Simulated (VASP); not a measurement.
# CdTe: GW quasiparticle gap, part 3 of 3

Wanted: how far GW moves the Kohn-Sham levels of CdTe. The cell is of the zinc-blende type, one of the forms listed for this formula. The start is a cell from a database of measured crystal structures.

VASP 6.6.1, plane waves and PAW; the level of theory is named at each step.

So far, quasiparticle gap on the mesh (eV): step 3 (G0W0, bands in the sums 56) 1.98; step 5 (G0W0, bands in the sums 112) 1.96; step 7 (G0W0, bands in the sums 220) 1.95; step 9 (G0W0, bands in the sums 364) 1.95.

The database entry behind the starting cell differs from later determinations by our own check (an axis about 1.1 % short against later determinations), so it need not match the best structure at ambient conditions.

**10. G0W0, one more run, bands in the sums 364**

Level of this step: G0W0 on LDA; plane waves and PAW (Te_GW, Cd_sv_GW) (VASP).

A run with a slip in its input follows, to show how it looks in the output.

Input file INCAR:

```
SYSTEM = CdTe
PREC = Accurate
ENCUT = 380
ISMEAR = 0
SIGMA = 0.01
LREAL = .FALSE.
GGA = CA
NBANDS = 364
ALGO = EVGW0
NELMGW = 1
ENCUTGW = 180
NOMEGA = 48
PRECFOCK = Fast
NBANDSGW = 24
LWAVE = .FALSE.
LCHARG = .FALSE.
```

Input file POSCAR:

```
CdTe
1.0
    0.0000000000      3.2050000000      3.2050000000
    3.2050000000      0.0000000000      3.2050000000
    3.2050000000      3.2050000000      0.0000000000
Te Cd
1 1
Direct
    0.7500000000      0.7500000000      0.7500000000
    0.0000000000      0.0000000000      0.0000000000
```

Input file KPOINTS:

```
Automatic mesh
0
Gamma
6 6 6
0 0 0
```

PAW data sets: Te_GW and Cd_sv_GW (LDA family, release 64).

Started as:

```bash
$ mpirun -np 4 vasp_std
```

Log:

```text
[banner, memory and clock lines left out]
running    4 mpi-ranks, on    1 nodes
[...]
|                                                                             |
|           W    W    AA    RRRRR   N    N  II  N    N   GGGG   !!!           |
|           W    W   A  A   R    R  NN   N  II  NN   N  G    G  !!!           |
|           W    W  A    A  R    R  N N  N  II  N N  N  G       !!!           |
|           W WW W  AAAAAA  RRRRR   N  N N  II  N  N N  G  GGG   !            |
|           WW  WW  A    A  R   R   N   NN  II  N   NN  G    G                |
|           W    W  A    A  R    R  N    N  II  N    N   GGGG   !!!           |
|                                                                             |
|     The default for ENCUTGWSOFT is different in this version of VASP.       |
|     please manually set ENCUTGWSOFT =180 in the INCAR file.                 |
|                                                                             |

 LDA part: xc-table for (Slater(with rela. corr.)+CA(PZ))
 , standard interpolation
 found WAVECAR, reading the header
 POSCAR, INCAR and KPOINTS ok, starting setup
[...]
reading WAVECAR
 the WAVECAR file was read successfully
 initial charge from wavefunction
 available memory per node:     92.58 GB, setting MAXMEM to     94803

 The Fermi energy was updated, please check that it is located mid-gap
 values below the HOMO (VB) or above the LUMO (CB) will cause erroneous energies
 E-fermi :   3.9190

 calculate exact exchange contribution
|                                                                             |
|           W    W    AA    RRRRR   N    N  II  N    N   GGGG   !!!           |
|           W    W   A  A   R    R  NN   N  II  NN   N  G    G  !!!           |
|           W    W  A    A  R    R  N N  N  II  N N  N  G       !!!           |
|           W WW W  AAAAAA  RRRRR   N  N N  II  N  N N  G  GGG   !            |
|           WW  WW  A    A  R   R   N   NN  II  N   NN  G    G                |
|           W    W  A    A  R    R  N    N  II  N    N   GGGG   !!!           |
|                                                                             |
|     The derivative of the wavefunctions with respect to k (WAVEDER) can     |
|     not be found. You should redo the groundstate calculation using         |
|     LOPTICS=.TRUE. in order to write the WAVEDER dataset. However for       |
|     metals, the present setting is ok.                                      |
|                                                                             |

|                                                                             |
|           W    W    AA    RRRRR   N    N  II  N    N   GGGG   !!!           |
|           W    W   A  A   R    R  NN   N  II  NN   N  G    G  !!!           |
[...]
|                                                                             |
|     Automatic setting of frequency mesh for GW failed. Frequency mesh       |
|     properly not suitable for determining QP energies. Consider             |
|     increasing number of kpoints.                                           |
|                                                                             |

energies w=
    0.000    0.000    1.486    0.000    2.967    0.000    4.436    0.000
    5.889    0.000    7.322    0.000    8.731    0.000   10.116    0.000
   11.476    0.000   12.811    0.000   14.123    0.000   15.413    0.000
   16.684    0.000   17.940    0.000   19.183    0.000   20.420    0.000
   21.652    0.000   22.886    0.000   24.126    0.000   25.379    0.000
   26.649    0.000   27.943    0.000   29.269    0.000   30.634    0.000
   32.048    0.000   33.520    0.000   35.062    0.000   36.687    0.000
   38.412    0.000   40.255    0.000   42.239    0.000   44.391    0.000
   46.744    0.000   49.341    0.000   52.234    0.000   55.491    0.000
   59.199    0.000   63.474    0.000   68.474    0.000   74.416    0.000
   81.609    0.000   90.510    0.000  101.820    0.000  116.670    0.000
  137.020    0.000  166.571    0.000  213.269    0.000  297.818    0.000
 responsefunction array rank=     372
 LDA part: xc-table for (Slater(with rela. corr.)+CA(PZ))
 , standard interpolation

 min. memory requirement per mpi rank    903.7 MB, per node   3614.9 MB

 allocating  12 responsefunctions rank=   372
 shmem allocating  48 responsefunctions rank=   372
 response function shared by NCSHMEM nodes    1
 Doing           12  frequencies on each core in blocks of           48
NQ=   1    0.0000    0.0000    0.0000,
|.........|.........|.........|.........|.........|.........|.........|.........
 performed       2250000 updates of chi_q(r,r)
 total number of BLAS operations       2069.28 Gflops
NQ=   2    0.1667    0.0000    0.0000,
|.........|.........|.........|.........|.........|.........|.........|.........
 performed       5688000 updates of chi_q(r,r)
 total number of BLAS operations       5555.91 Gflops
NQ=   3    0.3333    0.0000    0.0000,
|.........|.........|.........|.........|.........|.........|.........|.........
 performed       9126000 updates of chi_q(r,r)
 total number of BLAS operations       9101.54 Gflops
NQ=   4    0.5000    0.0000    0.0000,
|.........|.........|.........|.........|.........|.........|.........|.........
 performed      12145000 updates of chi_q(r,r)
 total number of BLAS operations      12372.88 Gflops
NQ=   5    0.1667    0.1667    0.0000,
|.........|.........|.........|.........|.........|.........|.........|.........
 performed      15583000 updates of chi_q(r,r)
 total number of BLAS operations      15762.25 Gflops
NQ=   6    0.3333    0.1667    0.0000,
|.........|.........|.........|.........|.........|.........|.........|.........
 performed      20524000 updates of chi_q(r,r)
 total number of BLAS operations      20857.13 Gflops
NQ=   7    0.5000    0.1667    0.0000,
|.........|.........|.........|.........|.........|.........|.........|.........
 performed      25465000 updates of chi_q(r,r)
 total number of BLAS operations      26210.67 Gflops
NQ=   8   -0.3333    0.1667    0.0000,
|.........|.........|.........|.........|.........|.........|.........|.........
 performed      30406000 updates of chi_q(r,r)
 total number of BLAS operations      31248.94 Gflops
NQ=   9   -0.1667    0.1667    0.0000,
```

Run time: 16 min. Hardware: 4 MPI ranks of Intel Xeon 6975P-C (Granite Rapids), shared host.

The run was cut off at its time limit.

The fault in the input: no derivatives of the orbitals. 

**11. Summary**

This step: GW series: G0W0 on LDA; plane waves and PAW (VASP 6.6.1).

Derived from the runs above.

Cost is wall time times ranks on a shared host, with the step that makes the empty bands. GW runs:

```csv
level,bands,ENCUTGW (eV),NOMEGA,k mesh,starting gap (eV),quasiparticle gap (eV),direct gap (eV),cost (core minutes)
G0W0,56,180,48,6x6x6,0.6414,1.985,1.985,38.17
G0W0,112,180,48,6x6x6,0.6414,1.956,1.956,63.23
G0W0,220,180,48,6x6x6,0.6414,1.954,1.954,100.2
G0W0,364,180,48,6x6x6,0.6414,1.946,1.946,132.2
```

**12. What came out**

```json
{"G0W0 on LDA, 364 bands, ENCUTGW 180 eV, NOMEGA 48, mesh 6×6×6": "0.641 → 1.946 eV", "G0W0 on LDA, 56 bands, ENCUTGW 180 eV, NOMEGA 48, mesh 6×6×6": "0.641 → 1.985 eV"}
```

**Reading.** G0W0 gives a quasiparticle gap of 1.946 eV on the mesh, 1.30 eV over the LDA gap on the same mesh. The steps of the series move the gap by -28, -3, -8 meV; the last costs 1.3 times the one before. The last step lies within a tolerance of 30 meV, picked for this account, and the last two together move the gap by -10 meV. Response cutoff and mesh weren't varied, so the series can only reach this cutoff's value, and band edges off the mesh aren't seen. The exchange of the semicore shells in Cd_sv_GW enters in full, while their correlation needs a response cutoff well above 180 eV, so that run isn't converged and its gap can overshoot. Spin-orbit coupling is left out; with Te and Cd in the cell it can split or shift band edges, by an amount that depends on which atoms form them and isn't tested here. VASP warned that the automatic setting of its frequency mesh failed, and advised more k points, in all GW runs. Those values are in doubt. Not tabulated here, as repeats of values shown or as unfit to read for their mesh, reference level or band range: eps2 curves (empty bands); eps1 curves and static values (empty bands); gaps (empty bands). The run with no derivatives of the orbitals reached its time limit and gave no result.

**Correction: the frequency grid was too coarse**

The main run discussed here is shown in an earlier part, not in this one.

The log of the run of G0W0 on LDA for CdTe with 220 bands and a gap of 1.954 eV flags a fault:

```text
 -----------------------------------------------------------------------------
|                                                                             |
|           W    W    AA    RRRRR   N    N  II  N    N   GGGG   !!!           |
|           W    W   A  A   R    R  NN   N  II  NN   N  G    G  !!!           |
|           W    W  A    A  R    R  N N  N  II  N N  N  G       !!!           |
|           W WW W  AAAAAA  RRRRR   N  N N  II  N  N N  G  GGG   !            |
|           WW  WW  A    A  R   R   N   NN  II  N   NN  G    G                |
|           W    W  A    A  R    R  N    N  II  N    N   GGGG   !!!           |
|                                                                             |
|     Automatic setting of frequency mesh for GW failed. Frequency mesh       |
|     properly not suitable for determining QP energies. Consider             |
|     increasing number of kpoints.                                           |
|                                                                             |
 -----------------------------------------------------------------------------
```

With NOMEGA = 48 and the range left to VASP, the grid reaches 242 eV, and near 10 eV its points lie 1.34 eV apart. Its first step, 1.47 eV, is too large beside a starting gap of 0.64 eV. The warning suggests more k points, but the grid itself can be refined on the same mesh. Unless CSHIFT is set, fewer frequencies also mean a wider broadening of the response, and a wide broadening shifts the quasiparticle levels.

The rerun takes more frequencies, sets the end of the grid's dense part (OMEGAMAX), and fixes CSHIFT so that grid and broadening can be tested one at a time. After a fresh ground state and empty bands, the GW step runs with these changes:

```diff
-NOMEGA = 48
+NOMEGA = 384
+MAXMEM = 1400
+OMEGAMAX = 30
+CSHIFT = 0.2
```

MAXMEM only caps each rank's memory. Started by `mpirun -np 11 vasp_std`, it gives these band edges in OUTCAR:

```text
 k-point   1 :       0.0000    0.0000    0.0000
  band No.  KS-energies  QP-energies   sigma(KS)   V_xc(KS)     V^pw_x(r,r')   Z            occupation Imag(sigma)
    ...
     13       3.5983       3.2005     -13.2242     -12.6868     -14.2517       0.7402       2.0000       0.0359
     14       4.2397       4.7028     -10.4262     -11.0284      -6.9633       0.7689       0.0000      -0.0787
```

One finer run alone wouldn't show convergence, so it is part of a series:

| run | NOMEGA | OMEGAMAX (eV) | CSHIFT (eV) | spacing near 10 eV (eV) | grid warning | gap (eV) | wall time |
| --- | --- | --- | --- | --- | --- | --- | --- |
| first run | 48 | default | default | 1.34 | yes | 1.954 | 25 min |
| the same again | 48 | default | default | 1.34 | yes | 1.954 | 14 min |
| test | 192 | 30 | 0.4 | 0.24 | no | 1.563 | 16 min |
| test | 192 | 30 | 0.2 | 0.24 | no | 1.514 | 15 min |
| rerun | 384 | 30 | 0.2 | 0.15 | no | 1.502 | 17 min |
| test | 384 | 30 | 0.1 | 0.15 | no | 1.470 | 16 min |

Doubling the grid from 192 to 384 points moves the gap by 12 meV, and the warning is gone. Halving the broadening from 0.4 to 0.2 eV moves it by 49 meV, and halving it again by 33 meV. So the frequency integration is still uncertain by about 0.08 eV. Differences are taken before rounding. The first run was on 4 MPI ranks of Intel Xeon 6975P-C (Granite Rapids), shared host. The new runs used another build of VASP 6.6.1, on 11 MPI ranks of AMD EPYC (Zen 4) in a virtual machine, shared host.

Each of these GW runs was repeated in this way:

| run | first gap (eV) | rerun (eV) | change (eV) | NOMEGA | last doubling (eV) | wall time, on various hosts |
| --- | --- | --- | --- | --- | --- | --- |
| G0W0 on LDA, 56 bands | 1.985 | 1.542 | -0.442 | 48 → 384 | -0.005 | 9.2 min (4 ranks) → 6.6 min (8 ranks) |
| G0W0 on LDA, 112 bands | 1.957 | 1.517 | -0.440 | 48 → 384 | -0.010 | 16 min (4 ranks) → 8.2 min (16 ranks) |
| G0W0 on LDA, 220 bands | 1.954 | 1.502 | -0.452 | 48 → 384 | -0.012 | 25 min (4 ranks) → 17 min (11 ranks) |
| G0W0 on LDA, 364 bands | 1.946 | 1.511 | -0.435 | 48 → 3072 | -0.001 | 33 min (4 ranks) → 60 min (28 ranks) |

The coarse grids put every gap too high, by 0.44 to 0.45 eV. The reruns' values replace them. Differences between these gaps change by up to 0.016 eV. Anything else that rests on VASP's first quasiparticle levels still carries the first grid's error. The reruns keep the bands, response cutoff and k mesh of the first, so they say nothing about convergence in those.

[Lines on the potential files, build, host, timing and source positions are cut from VASP's logs without a mark.]

[Logs are printed without paths, hosts, clocks, repeated set-up lines and the standing remarks that a program may print on its own settings, such as how far it seeks lower states.]

[Hosts, paths, dates, database ids (printed as entryN), source tags and the programs' standing remarks are cut or masked in the printed files.]

[Pressures printed for these runs are not shown converged in the cutoff: they can be off by several GPa and have the wrong sign.]
